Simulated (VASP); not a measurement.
# Tm: magnetic orders, part 3 of 3

Aim: compare collinear orders of Tm. The start is a cell from a database of measured crystal structures.

VASP 6.6.1, plane waves and PAW; the level of theory is named at each step.

So far, largest spin moment in the PAW sphere (μB): step 2 (magnetic order, start order fm, signs ++++, PBE, from parallel moments) 1.23; step 3 (magnetic order, start order AFM 1, signs ++--, PBE, from moments of both signs) 1.30; step 4 (magnetic order, start order AFM 2, signs +-+-, PBE, from moments of both signs) 1.30; step 5 (magnetic order, start order AFM 3, signs +--+, PBE, from moments of both signs) 1.31.

## 6. Magnetic order, start order ferri 4, signs +++-

Level of this step: PBE, spin-polarised, from moments of both signs; plane waves and PAW (Tm) (VASP).

Input file INCAR:

```
SYSTEM = Tm
PREC = Accurate
ENCUT = 420
EDIFF = 1E-06
NELM = 150
ISMEAR = 1
SIGMA = 0.1
LREAL = .FALSE.
ALGO = Normal
GGA = PE
NBANDS = 64
ISPIN = 2
MAGMOM = 2 2 2 -2
LASPH = .TRUE.
LMAXMIX = 6
AMIX = 0.2
BMIX = 1E-04
AMIX_MAG = 0.8
BMIX_MAG = 1E-04
LORBIT = 11
LWAVE = .FALSE.
LCHARG = .FALSE.
```

Input file POSCAR:

```
Tm
1.0
    7.0750000000      0.0000000000      0.0000000000
   -1.7687500000      3.0635648659      0.0000000000
    0.0000000000      0.0000000000      5.5546000000
Tm
4
Direct
    0.3333333334      0.3333333333      0.7500000000
    0.8333333334      0.3333333333      0.7500000000
    0.1666666666      0.6666666667      0.2500000000
    0.6666666667      0.6666666667      0.2500000000
```

Input file KPOINTS:

```
Automatic mesh
0
Gamma
6 6 3
0 0 0
```

PAW data sets: Tm (PBE family, release 64).

Started as:

```sh
> mpirun -np 1 vasp_std
```

Log:

```text
[... set-up lines as in an earlier step ...]
 entering main loop
       N       E                     dE             d eps       ncg     rms          rms(c)
DAV:   1     0.105717007921E+04    0.10572E+04   -0.18381E+04 12440   0.710E+03
DAV:   2     0.291939605261E+03   -0.76523E+03   -0.67156E+03 13064   0.147E+03
DAV:   3     0.523903666928E+02   -0.23955E+03   -0.22955E+03  9904   0.351E+02
DAV:   4     0.135523945725E+01   -0.51035E+02   -0.49157E+02 13160   0.141E+02
[...]
DAV:  82    -0.941261789662E+01    0.49586E+01   -0.32848E-01 11976   0.454E+01    0.422E+01
DAV:  83    -0.892660111729E+01    0.48602E+00   -0.29979E-01 14208   0.482E+00    0.423E+01
DAV:  84    -0.841973855286E+01    0.50686E+00   -0.50277E-02 16104   0.430E+00    0.427E+01
 hard stop encountered!  aborting job ...
 -----------------------------------------------------------------------------
|                                                                             |
|           W    W    AA    RRRRR   N    N  II  N    N   GGGG   !!!           |
|           W    W   A  A   R    R  NN   N  II  NN   N  G    G  !!!           |
|           W    W  A    A  R    R  N N  N  II  N N  N  G       !!!           |
|           W WW W  AAAAAA  RRRRR   N  N N  II  N  N N  G  GGG   !            |
|           WW  WW  A    A  R   R   N   NN  II  N   NN  G    G                |
|           W    W  A    A  R    R  N    N  II  N    N   GGGG   !!!           |
|                                                                             |
|     The electronic self-consistency was not achieved in the given           |
|     number of steps (NELM). The forces and other quantities evaluated       |
|     might not be reliable so examine the results carefully. If you find     |
|     spurious results, we suggest increasing NELM, if you were close to      |
|     convergence or switching to a different ALGO or adjusting the           |
|     density mixing parameters otherwise.                                    |
|                                                                             |
 -----------------------------------------------------------------------------

 soft stop encountered!  aborting job ...
   1 F= -.84197386E+01 E0= -.84220955E+01  d E =0.707072E-02  mag=     1.8915
 deleting file STOPCAR
```

Elapsed: 20 min, on 1 MPI rank of Intel Xeon 6975P-C (Granite Rapids), shared host; peak memory 0.42 GiB.

The run was stopped at its time limit, and its numbers are not used.

## 7. No spin polarisation

This step: PBE, no spin polarisation; plane waves and PAW (Tm) (VASP 6.6.1).

A run without spin shows what magnetism as such gains.

Input file INCAR:

```
SYSTEM = Tm
PREC = Accurate
ENCUT = 420
EDIFF = 1E-06
NELM = 150
ISMEAR = 1
SIGMA = 0.1
LREAL = .FALSE.
ALGO = Normal
GGA = PE
NBANDS = 57
LASPH = .TRUE.
LORBIT = 11
LWAVE = .FALSE.
LCHARG = .FALSE.
AMIX = 0.2
BMIX = 1E-04
AMIX_MAG = 0.8
BMIX_MAG = 1E-04
```

POSCAR is that of step 6.

KPOINTS is that of step 6.

Started as:

```sh
> mpirun -np 1 vasp_std
```

Log:

```text
[... set-up lines as in an earlier step ...]
 entering main loop
       N       E                     dE             d eps       ncg     rms          rms(c)
DAV:   1     0.102543138965E+04    0.10254E+04   -0.20774E+04  5304   0.791E+03
DAV:   2     0.281404704192E+03   -0.74403E+03   -0.67953E+03  5756   0.146E+03
DAV:   3     0.461147926577E+02   -0.23529E+03   -0.22909E+03  4520   0.355E+02
DAV:   4    -0.715679540226E+00   -0.46830E+02   -0.45642E+02  6192   0.150E+02
[...]
DAV:   8    -0.328663320207E+02    0.56343E+01   -0.13548E+01  6432   0.399E+01    0.428E+01
DAV:   9    -0.194517212493E+02    0.13415E+02   -0.14728E+02  4800   0.113E+02    0.744E+01
DAV:  10    -0.178290800347E+02    0.16226E+01   -0.14477E+01  7184   0.569E+01    0.554E+01
[... 130 further cycles ...]
DAV: 141    -0.152922463349E+02    0.40559E+00   -0.10166E+00  5522   0.364E+01    0.339E+00
DAV: 142    -0.156157990355E+02   -0.32355E+00   -0.91236E+00  5147   0.427E+01    0.361E+00
DAV: 143    -0.153284475966E+02    0.28735E+00   -0.14226E+00  4955   0.363E+01    0.355E+00
DAV: 144    -0.155834670471E+02   -0.25502E+00   -0.83530E+00  4866   0.404E+01    0.356E+00
[...]
DAV: 148    -0.155475191594E+02   -0.29977E+00   -0.86069E+00  5041   0.386E+01    0.347E+00
DAV: 149    -0.152058710267E+02    0.34165E+00   -0.63561E-01  4871   0.301E+01    0.376E+00
DAV: 150    -0.155306357943E+02   -0.32476E+00   -0.85084E+00  5104   0.381E+01
 [... a notice as in an earlier step ...]

   1 F= -.15530636E+02 E0= -.15516351E+02  d E =-.428535E-01
```

The job ended after 14 min (1 MPI rank; peak memory 0.27 GiB).

OUTCAR, selected parts (step 7):

```text
 k-point     1 :       0.0000    0.0000    0.0000
  band No.  band energies     occupation
    ...
     45       2.1247      1.53921
     46       2.1316      1.44059
     47       2.1442      1.24229
     48       2.1741      0.74283
     49       2.1800      0.64731
     50       2.6533     -0.00000
     51       3.6395     -0.00000
     52       4.5506      0.00000
     53       4.7912      0.00000
     54       5.1387      0.00000
    ...

  Total       -1.7386953      4.4075810    -37.5489617     -5.3228314      0.0000000      0.0000000
  in kB      -23.1381024     58.6549373   -499.6917741    -70.8348503      0.0000000      0.0000000
  external PRESSURE =    -154.7249797 kB  Pullay stress =       0.0000000 kB

 POSITION                                       TOTAL-FORCE (eV/Angst)
 -----------------------------------------------------------------------------------
      1.76875      1.02119      4.16595         0.020186      0.011654     -0.000000
      5.30625      1.02119      4.16595         0.020186      0.011654     -0.000000
     -0.00000      2.04238      1.38865        -0.020186     -0.011654      0.000000
      3.53750      2.04238      1.38865        -0.020186     -0.011654      0.000000
 -----------------------------------------------------------------------------------
    total drift:                                0.000001      0.000002     -0.000001

  FREE ENERGIE OF THE ION-ELECTRON SYSTEM (eV)
  ---------------------------------------------------
  free  energy   TOTEN  =       -15.5306357943 eV

  energy  without entropy=      -15.4877823082  energy(sigma->0) =      -15.51635130

[... 8 parts as in an earlier step ...]

[... 11 further parts left out ...]
[key lines of the parts left out:]
E-fermi :   2.1587
```

The electronic loop did not meet EDIFF within NELM cycles, so this run is left out of the comparison.

## 8. Summary

This step: collinear magnetic orders, PBE; plane waves and PAW (VASP 6.6.1).

This step runs nothing: it gathers the runs above.

This step gave:

* mean moment in the lowest run: 1.231 μB
* nearest-neighbour exchange: 0.5728 meV

Orders, by row:

| order | signs | energy above the lowest (meV/magnetic atom) | total moment (μB) | mean moment on carriers (μB) | gap on the mesh (eV) | signs at the end, of the atoms given a moment |
| --- | --- | --- | --- | --- | --- | --- |
| fm | ++++ | 0 | 4.438 | 1.231 | 0 | ++++ |
| afm 1 | ++-- | 6.14 | 0 | 1.305 | 0 | ++-- |
| afm 2 | +-+- | 6.83 | 0 | 1.298 | 0 | +-+- |
| afm 3 | +--+ | 5.27 | 0 | 1.308 | 0 | +--+ |

E = E0 - sum over pairs, each once, of J e_i.e_j with unit vectors; J > 0 favours parallel moments; fitted to the orders that kept their signs. Exchange, by row:

| pair | distance in the start cell (Å) | J (meV) |
| --- | --- | --- |
| Tm-Tm | 3.45 | 0.573 |
| Tm-Tm | 3.54 | 0.744 |
| Tm-Tm | 4.94 | 0.451 |

## 9. Outcome

```
mean moment in the lowest run : 1.23 μB
nearest-neighbour exchange    : 0.573 meV
```

The lowest run started as fm and holds 1.23 μB on average over the atoms that were given a moment; the next state, from afm 3, lies 5.3 meV a magnetic atom higher. It ends with the signs ++++ and a net moment of 4.44 μB a cell: all moments parallel. The cell was not relaxed for each state; their pressures run from 2.1 to 2.9 GPa, which can move the order. The fit has as many unknowns as energies, so it is exact by construction and farther shells are lumped into these constants. On this k mesh the moments and energy differences of a metal are not converged, and no denser mesh was tried, so the order found is tentative. Only these collinear orders were tried, and their comparison leaves spin-orbit coupling out.

## Going back to the run that failed

The single point in step 6 didn't reach self-consistency before its time ran out. Late in its longest cycle it stood at:

```text
DAV:  82    -0.941261789662E+01    0.49586E+01   -0.32848E-01 11976   0.454E+01    0.422E+01
DAV:  83    -0.892660111729E+01    0.48602E+00   -0.29979E-01 14208   0.482E+00    0.423E+01
DAV:  84    -0.841973855286E+01    0.50686E+00   -0.50277E-02 16104   0.430E+00    0.427E+01
```

The first run and the new tries:

| run | outcome | wall time |
| --- | --- | --- |
| first run | out of time | 20 min |
| the same settings | not converged after 150 cycles | 16 min |
| more electronic steps | not converged after 400 cycles | 39 min |
| gentler mixing of the density and more electronic steps | not converged after 400 cycles | 40 min |
| direct minimisation of the orbitals in place of density mixing and more electronic steps | converged after 93 cycles | 7.5 min |

The first run was on 1 MPI rank of Intel Xeon 6975P-C (Granite Rapids), shared host. The new runs used another build of VASP 6.6.1, on 4 MPI ranks of AMD EPYC (Zen 5) in a virtual machine, shared host. The input that worked differs from the first in these lines:

```diff
-NELM = 150
+NELM = 400
-ALGO = Normal
+ALGO = All
+KPAR = 4
+ISEARCH = 1
```

KPAR shares the k points among the ranks. Started by `mpirun -np 4 vasp_std`, it ends with:

```text
SDA:  93    -0.158318536264E+02   -0.70395E-08   -0.97495E-07  2048  -0.287E-03  -0.839E-04
 gam= 0.000 g(H,U,f)=  0.204E-02 0.135E-03-0.246E-02 ort(H,U,f) = 0.211E-02 0.129E-03-0.232E-02
 gam= 0.000 trial= 0.032  step= -0.0089 mean=  0.0323
  continued last = 0.073  step= -0.0069 harm= -0.0089 4th-ord= -0.0069
  continued last = 0.014  step= -0.0065 harm= -0.0078 4th-ord= -0.0065
  continued last = 0.006  step= -0.0063 harm= -0.0073 4th-ord= -0.0063 spline= -0.0063
  continued last = 0.003  step= -0.0058 harm= -0.0069 4th-ord= -0.0056 spline= -0.0058
  continued last = 0.001  step= -0.0044 harm= -0.0065 4th-ord= -0.0040 spline= -0.0044
  continued last = 0.001  step= -0.0024 harm= -0.0056 4th-ord= -0.0020 spline= -0.0024
  continued last = 0.000  step= -0.0012 harm= -0.0042 4th-ord= -0.0009 spline= -0.0012
  continued last = 0.000  step= -0.0004 harm= -0.0022 4th-ord= -0.0004 spline= -0.0004
  steps along line     -0.32262E-05   0.32262E-05   0.32262E-01   0.72590E-01   0.14339E-01   0.63728E-02   0.28324E-02   0.12588E-02   0.55948E-03   0.24866E-03   0.11051E-03
  energies along line  -0.92467E-09   0.92467E-09   0.25974E-04   0.82455E-04   0.79029E-05   0.26290E-05   0.97831E-06   0.39586E-06   0.16839E-06   0.73400E-07   0.32473E-07
 final diagonalization occupied
```

Among its results: energy -15.8295 eV; no gap; pressure 2.26 GPa; moment of the cell 2.069 μB. The atoms that started with a large moment end with +1.25, +1.26, +1.27 and -1.38 μB. A cycle that is hard to converge can have several self-consistent states close together, and this doesn't show that it found the lowest.

Other runs above failed in the same way:

| run | what worked | outcome | wall time, on various hosts |
| --- | --- | --- | --- |
| PBE single point (step 7) | direct minimisation of the orbitals in place of density mixing and more electronic steps | converged after 74 cycles; energy -14.6176 eV; no gap; pressure 2.05 GPa | 14 min (1 rank) → 3.7 min (4 ranks) |

[Lines on the potential files, build, host, timing and source positions are cut from VASP's logs without a mark.]

[Logs are printed without paths, hosts, clocks, repeated set-up lines and the standing remarks that a program may print on its own settings, such as how far it seeks lower states.]

[Hosts, paths, dates, database ids (printed as entryN), source tags and the programs' standing remarks are cut or masked in the printed files.]

[Runs that stopped without an error message from VASP are left out.]

[In band tables of VASP the shares of atoms and orbitals are scaled to a sum of 1 inside the atoms' spheres.]
